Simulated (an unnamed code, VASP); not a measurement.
# Cross-check of SnSeS between VASP and the unnamed code, part 3 of 3

One calculation is typed for both programs; each brings its own data sets. How far apart do they land? The cell is taken from a series of runs on this material, whose earlier steps may have relaxed, scaled, displaced or heated it; both programs get it as it stands.

VASP 6.6.1 and the unnamed code.

So far: VASP: zone-centre phonons, PBEsol, pair 1; the unnamed code: zone-centre phonons, PBEsol, pair 1; Comparison; What the set-up changes; the unnamed code: zone-centre phonons, PBEsol, pair 2; VASP: zone-centre phonons, PBEsol, pair 2.

## (9) VASP: zone-centre phonons, PBEsol, pair 3

Level of this step: PBEsol; plane waves and PAW (Sn_d, S, Se) (VASP).

Second derivatives magnify differences that forces hide, and they need a tight electronic threshold.

The input, INCAR:

```
SYSTEM = SnSeS
PREC = Accurate
ENCUT = 500
EDIFF = 1E-08
NELM = 120
ISMEAR = 0
SIGMA = 0.01
LREAL = .FALSE.
ALGO = Normal
GGA = PS
NBANDS = 19
LORBIT = 11
LWAVE = .FALSE.
LCHARG = .FALSE.
ISIF = 2
LDIPOL = .TRUE.
IDIPOL = 3
DIPOL = 0.5 0.5 0.332
LVHAR = .TRUE.
IBRION = 8
LASPH = .TRUE.
GGA_COMPAT = .FALSE.
EFERMI = MIDGAP
NELMDL = -8
KPAR = 2
```

The input, POSCAR:

```
SnSeS
1.0
    3.7245322168      0.0000000000      0.0000000000
   -1.8622661084      3.1932841218      0.0000000000
    0.0000000000      0.0000000000     30.0000000000
Sn S Se
1 1 1
Direct
    0.0001251830      0.0002503659      0.3339264317
    0.3336111473      0.6672222945      0.3825847271
    0.6662636698      0.3325273396      0.2801555081
```

The input, KPOINTS:

```
Automatic mesh
0
Gamma
9 9 1
0 0 0
```

Potentials, in the order of the species: Sn_d, S and Se (PBE family, release 64).

Command:

```console
$ mpirun -np 2 vasp_std
```

Numbers of over 12 decimals in the logs are rounded to 6 here.

Output:

```text
[... set-up lines as in an earlier step ...]
 entering main loop
       N       E                     dE             d eps       ncg     rms          rms(c)
DAV:   1     0.178865165452E+03    0.17887E+03   -0.10382E+04  1150   0.998E+02
DAV:   2     0.829447641425E+01   -0.17057E+03   -0.16608E+03  1268   0.219E+02
DAV:   3    -0.132928149135E+02   -0.21587E+02   -0.21459E+02  1218   0.908E+01
DAV:   4    -0.139143595595E+02   -0.62154E+00   -0.62055E+00  1348   0.185E+01
[...]
DAV:  29    -0.135402160450E+02   -0.30203E-07    0.39998E-10  1014   0.477E-05    0.433E-05
DAV:  30    -0.135402160558E+02   -0.10719E-07    0.47128E-10   959   0.283E-05    0.624E-06
DAV:  31    -0.135402160587E+02   -0.29790E-08    0.49076E-10   870   0.183E-05
   1 F= -.13540216E+02 E0= -.13540216E+02  d E =0.000000E+00
 Linear response reoptimize wavefunctions to high precision
DAV:   1    -0.135402160614E+02   -0.26375E-08    0.49740E-10   964   0.185E-05
DAV:   2    -0.135402160614E+02   -0.18190E-10    0.51238E-10   852   0.697E-06
 Linear response DOF=           9
 Linear response progress:
[...]
RMM:   7    -0.781028649161E-01   -0.41726E-05   -0.98761E-08  1918   0.149E-03    0.343E-04
RMM:   8    -0.781033481785E-01   -0.48326E-06   -0.71383E-09  2001   0.489E-04    0.762E-05
RMM:   9    -0.781033524530E-01   -0.42745E-08    0.36008E-08  2009   0.171E-04    0.213E-05
 first order change of Fermi-energy  -0.40661E+00
 force on displaced ion       3 direction 2 :  -0.000  -3.525  -0.069
 Linear response progress:
  Degree of freedom:   9/  9
       N       E                     dE             d eps       ncg     rms          rms(c)
RMM:   1    -0.133562481833E+00   -0.13356E+00   -0.17622E-02  2205   0.190E+00
RMM:   2    -0.110940755574E+00    0.22622E-01   -0.10933E-02  1931   0.562E-01    0.155E-01
RMM:   3    -0.109246901555E+00    0.16939E-02   -0.25289E-03  1725   0.216E-01    0.847E-02
RMM:   4    -0.109058539850E+00    0.18836E-03   -0.27672E-04  1844   0.913E-02    0.397E-02
[...]
RMM:  23    -0.109477906085E+00   -0.62030E-07   -0.34747E-09  1891   0.643E-06    0.412E-07
RMM:  24    -0.109477920971E+00   -0.14885E-07   -0.24604E-09  1711   0.516E-06    0.234E-07
RMM:  25    -0.109477927243E+00   -0.62727E-08    0.26520E-09  1629   0.496E-06    0.750E-08
 first order change of Fermi-energy  -0.17420E+01
 force on displaced ion       3 direction 3 :  -0.000  -0.060 -11.259
 Linear response finished
```

From OUTCAR (step 9):

```text
  Total        0.1480097      0.5418927      0.0237367      0.0000000     -0.0006289      0.0000000
  in kB        0.6646149      2.4332869      0.1065860      0.0000000     -0.0028238      0.0000000
  external PRESSURE =       1.0681626 kB  Pullay stress =       0.0000000 kB

 POSITION                                       TOTAL-FORCE (eV/Angst)
 -----------------------------------------------------------------------------------
      0.00000      0.00080     10.01779        -0.000000      0.000932      0.014971
      0.00000      2.13063     11.47754        -0.000000     -0.000664      0.006028
      1.86227      1.06185      8.40467         0.000000     -0.000268     -0.020999
 -----------------------------------------------------------------------------------
    total drift:                               -0.000000      0.000072      0.000619

[... 1 part as in an earlier step ...]

[... 1 further part left out ...]
```

## (10) the unnamed code: zone-centre phonons, PBEsol, pair 3

The same cell, functional and mesh now go to the unnamed code, which takes its cutoff from its data sets.

The cell is taken from a series of runs on this material, whose earlier steps may have relaxed, scaled, displaced or heated it; both programs get it as it stands.

The input, input.yaml:

```yaml
crystal:
  lattice:
    - [3.7245322168, 0.0, 0.0]
    - [-1.8622661084, 3.1932841218, 0.0]
    - [0.0, 0.0, 30.0]
  atoms:
    - { symbol: Sn, position: [0.000125183, 0.0002503659, 0.3339264317] }
    - { symbol: S, position: [0.3336111472, 0.6672222945, 0.3825847271] }
    - { symbol: Se, position: [0.6662636698, 0.3325273396, 0.2801555081] }
  periodic: [true, true, false]
kpoints:
  mp_grid: { grid: [9, 9, 1] }
hamiltonian:
  xc: pbesol
  pseudopotentials: { kind: paw, paw: { folder: soft_1 }, xc_functional: pbe }
scf:
  occupations: { method: fixed }
output:
  eigenvalues: true
phonons:
  method: dfpt
```

Command:

```console
$ dft run input.yaml --threads 8 --pin off --max-ram 16384MiB --backend cpu --events-out ev --progress --plain --runs-dir out
```

Output:

```text
[...]
Crystal: 3 atoms, lattice volume = 356.805 Å³
Basis set: ecut = 420 eV, 7009 PW (Γ), exchange–correlation on 50×50×432 points (8 copies of the dense FFT grid, shifted against one another)
Bands: 22, of which v1, the nominal top of the filled ones, is band 18 counted from 1 (17 counted from 0)
Symmetry: 2 space group operations
k-points: 25 of 81 (time reversal used)
[...]
k-point 2: bands = [... 14 lower, -7.9765, -7.9148, -7.2046, -6.3122, -3.9582, -1.9620, -0.5568, -0.4719]
  k-point 24: bands = [... 14 lower, -9.5694, -8.4708, -7.5546, -6.7527, -3.9045, -1.1997, -0.4453, 0.0946]
[...]
ASR residual: 2.396e-4 → 0.000e0 eV/Å²; symmetrization residual: 9.957e-6 eV/Å²
  ASR residual per site (eV/Å²): 2.40e-4 1.01e-4 1.35e-4
  Γ frequencies (cm⁻¹): 0.00 0.00 0.00 133.61 134.58 187.14 191.46 223.82 328.31
[...]
[key lines of the parts left out:]
SCF converged after 12 iterations
Free energy (F): -12260.020368 eV
Fermi energy:    -6.072044 eV
```

The job ended after 32 s (8 threads of Arm Neoverse V2, shared host; peak memory 1.4 GiB).

## (11) Comparison

What differs besides the data sets and the points named for the pairs above, as far as they apply: the data sets hold 36 valence electrons in the unnamed code (on its PAW soft_1 files) and 26 in VASP. Total energies have different zeros and are not compared.

Compared:

```
                              quantity  unnamed  VASP  difference
frequency 1 of the sorted lists (cm⁻¹)     0.0  -46.6       +46.6
```

That frequency is where the two lists differ most. Here are all the zone-centre modes by rising frequency (cm⁻¹; imaginary ones negative). Three are rigid translations and should lie at zero:

```csv
program,modes
unnamed code,"0.0, 0.0, 0.0, 133.6, 134.6, 187.1, 191.5, 223.8, 328.3"
VASP,"-46.6, -0.3, -0.2, 133.8, 134.8, 185.5, 190.2, 219.9, 338.4"
```

Not compared: the zone-centre modes one by one (VASP has an acoustic mode far from zero). Where the cell holds vacuum, a pressure given here is an average over it and none of the material.

## (12) Outcome

| Property | Result |
| --- | --- |
| difference in frequency 1 of the sorted lists (zone-centre phonons, PBEsol, pair 1) | 47 cm⁻¹ |
| difference in frequency 1 of the sorted lists (zone-centre phonons, PBEsol, pair 2) | 47 cm⁻¹ |
| difference in frequency 1 of the sorted lists (zone-centre phonons, PBEsol, pair 3) | 47 cm⁻¹ |

What this shows: The difference in frequency 1 of the sorted lists is 47 cm⁻¹ (zone-centre phonons, PBEsol, pair 1). The data sets hold unlike numbers of valence electrons (36 in the unnamed code and 26 in VASP), so part of the differences may come from the potentials. Zone-centre phonons, PBEsol, pair 1, VASP with the data sets Sn_sv_GW, S and Se and a cutoff of 600 eV: the difference in frequency 1 of the sorted lists goes from 47 to 253 cm⁻¹. What causes the difference of the zone-centre phonons, PBEsol, pair 2 pair stays open here. What causes the difference of the zone-centre phonons, PBEsol, pair 3 pair stays open here. Such differences can come from data sets, numerical settings and the points named under the comparisons, not from the functional's error against experiment.

## Going back: the dipole correction in a response run

Step 2, named below, is in an earlier part.

The input of VASP's phonon run in step 9 combines linear response (IBRION = 8) with the dipole correction (LDIPOL). VASP doesn't warn of that, but in this version the combination can spoil the modes that move atoms along the normal. The modes show it: a free slab can be moved in any direction at no cost, so three of them must be zero, yet only two lie within 10 cm⁻¹ of zero.

The rerun leaves the dipole correction out. Changes to INCAR:

```diff
-LDIPOL = .TRUE.
-IDIPOL = 3
-DIPOL = 0.5 0.5 0.332
-LVHAR = .TRUE.
-KPAR = 2
+KPAR = 8
```

KPAR shares the k points among the ranks. The runs of the test:

| run | LDIPOL |
| --- | --- |
| first run | on |
| rerun | off |
| finite displacements | on |

The modes in cm⁻¹, with imaginary ones negative and each column sorted, so that a row need not be the same vibration throughout:

| no. | first run | rerun | finite displacements | unnamed code, unchanged |
| --- | --- | --- | --- | --- |
| 1 | -46.6 | -0.3 | -0.2 | 0.0 |
| 2 | -0.3 | -0.3 | -0.1 | 0.0 |
| 3 | -0.2 | -0.2 | 0.0 | 0.0 |
| 4 | 133.8 | 133.8 | 133.8 | 133.6 |
| 5 | 134.8 | 134.9 | 134.8 | 134.6 |
| 6 | 185.5 | 185.5 | 185.7 | 187.1 |
| 7 | 190.2 | 190.1 | 190.1 | 191.5 |
| 8 | 219.9 | 224.4 | 224.4 | 223.8 |
| 9 | 338.4 | 328.8 | 329.3 | 328.3 |

Finite displacements (IBRION = 6) are an independent check, and do work with the dipole correction. Row by row, the rerun and that check differ by at most 0.6 cm⁻¹. The first run was on 2 MPI ranks of Intel Xeon Platinum 8488C (Sapphire Rapids), shared host. The new runs used another build of VASP 6.6.1, on 8 MPI ranks of AMD EPYC (Zen 4) in a virtual machine, shared host.

The same test was made on these other runs of the study (modes are numbered from the lowest):

| run | quantity | first | rerun |
| --- | --- | --- | --- |
| PBEsol phonon run, Sn_d + S + Se, first cell vector 3.725 Å (step 2) | mode 1 (cm⁻¹) | -46.6 | -0.3 |
|  | mode 9 (cm⁻¹) | 341.7 | 332.1 |
| PBEsol phonon run, Sn_sv_GW + S + Se, first cell vector 3.725 Å | mode 1 (cm⁻¹) | -253.4 | -2.2 |
|  | mode 9 (cm⁻¹) | 456.2 | 331.3 |
| PBEsol phonon run, Sn_d + S + Se, first cell vector 3.687 Å | mode 1 (cm⁻¹) | -46.6 | -0.3 |
|  | mode 9 (cm⁻¹) | 338.4 | 328.8 |

The run with the data sets Sn_sv_GW, S and Se had the dipole correction on too, so the difference in frequency given for it above doesn't measure what the data sets change. Row by row, its rerun and the unnamed code differ by at most 3.0 cm⁻¹.

Row by row, the first run and the rerun differ most at no. 1 (-46.6 against -0.3 cm⁻¹) and no. 9 (338.4 against 328.8 cm⁻¹). Row by row, the rerun and the unnamed code differ by at most 1.7 cm⁻¹. These values supersede the first ones. Other numbers and conclusions that rest on the first run may be off too.

[Lines on the potential files, build, host, timing and source positions are cut from VASP's logs without a mark.]

[Logs are printed without paths, hosts, clocks, repeated set-up lines and the standing remarks that a program may print on its own settings, such as how far it seeks lower states.]

[Hosts, paths, dates, database ids (printed as entryN), source tags and the programs' standing remarks are cut or masked in the printed files.]

[VASP runs that did not converge can be left out without a line of their own.]
